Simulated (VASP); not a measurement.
Wanted: the native input for a VASP 6.6.1 run.

```
Task                   : relaxation of cell and atoms
Functional             : PBE
Potentials or basis    : VASP PAW PBE potentials, release 64 (Ba_sv, Te)
Cutoff                 : 600 eV
k mesh                 : 4 × 4 × 4
Occupations            : gaussian, width 0.1 eV
Spin                   : no spin polarisation
Dipole correction      : no
Further INCAR settings : ALGO = Fast; EDIFF = 1e-06; IBRION = 2; EDIFFG = -0.04; NSW = 90; ISIF = 3
```

The structure of Ba4Te3 lies in POSCAR:

```
Ba4Te3
1.0
    6.2471526800      0.0000000000      0.0000000000
    0.0000000000      6.2471526800      0.0000000000
    0.0000000000      0.0000000000      6.2471526800
Ba Te
4 3
Direct
    0.5000000000      0.5000000000      0.5000000000
    0.0000000000      0.5000000000      0.5000000000
    0.5000000000      0.0000000000      0.5000000000
    0.5000000000      0.5000000000      0.0000000000
    0.5000000000      0.0000000000      0.0000000000
    0.0000000000      0.5000000000      0.0000000000
    0.0000000000      0.0000000000      0.5000000000
```

The cell was generated, and may not be a known phase.

The input as run:

INCAR

```
SYSTEM = Ba4Te3
PREC     = Accurate       ! precision mode
ENCUT    = 600            ! plane-wave cutoff, eV
EDIFF    = 1E-6           ! SCF threshold, eV
ISMEAR   = 0              ! smearing method
SIGMA    = 0.1            ! smearing width, eV
LREAL    = .FALSE.        ! projectors in reciprocal space
LASPH    = .TRUE.         ! aspherical terms in the spheres
NELM     = 80             ! most SCF steps
ALGO     = Fast           ! electronic algorithm
ISIF     = 3              ! what is computed and relaxed
LWAVE    = .FALSE.        ! write WAVECAR
LCHARG   = .FALSE.        ! write CHGCAR
GGA      = PE             ! functional
IBRION   = 2              ! ionic algorithm
NSW      = 90             ! ionic steps
EDIFFG   = -0.04          ! ionic threshold
```

KPOINTS

```
regular mesh
0
G
  4 4 4
  0 0 0
```

Potentials or basis: VASP PAW PBE potentials, release 64 (Ba_sv, Te).

Run with:

```bash
$ cat potpaw_PBE.64/Ba_sv/POTCAR potpaw_PBE.64/Te/POTCAR > POTCAR
$ mpirun -np 1 vasp_std > vasp.out
```

It gave:

```yaml
Relaxed_volume: 50.25 Å³/atom
Relaxed_cell: a = 7.059 Å, b = 7.059 Å, c = 7.059 Å, α = 90.00°, β = 90.00°, γ = 90.00°
Space_group_after_relaxing_to_0.1_Å: Pm-3m (No. 221)
Energy_gained_by_relaxing: 460.8 meV/atom
Ionic_steps: 3
Pressure_after_relaxing: 0.0 GPa
```

Caveat: the volume moved by over 15 % at a fixed basis, so the end points are rough; the highest band isn't always empty, so the run may have too few bands.

It took 10 min on 1 thread of Oxide Virtual Turin-like Processor, on a shared host, peak memory 0.38 GiB.

Checking the settings:

The output of the VASP run above holds a warning:

```
Your highest band is occupied at some k-points! Unless you are
performing a calculation for an insulator or semiconductor, without
unoccupied bands, you have included TOO FEW BANDS!! Please increase
the parameter NBANDS in file INCAR to ensure that the highest band
is unoccupied at all k-points. It is always recommended to include
a few unoccupied bands to accelerate the convergence of
molecular-dynamics runs (even for insulators or semiconductors),
since the presence of unoccupied bands improves wavefunction
prediction and helps to suppress 'band-crossings'.
```

With 34 bands the highest one wasn't always empty. A run without an empty band can't tell whether further states should be occupied, and if they should, its results are off.

The run was repeated with this line in the INCAR, and nothing else changed:

```
NBANDS = 48
```

The warning no longer appears.

|  | first run | second run |
| --- | --- | --- |
| relaxed volume per atom (Å³) | 50.25 | 50.25 |
| relaxed length of the first cell vector (Å) | 7.059 | 7.059 |

Here the values hardly move, which could only be known by checking.

Both runs used VASP 6.6.1, the later one in a build with local bug fixes. The second took 5.6 min on one core of an Intel Xeon 6975P-C, on a shared host.
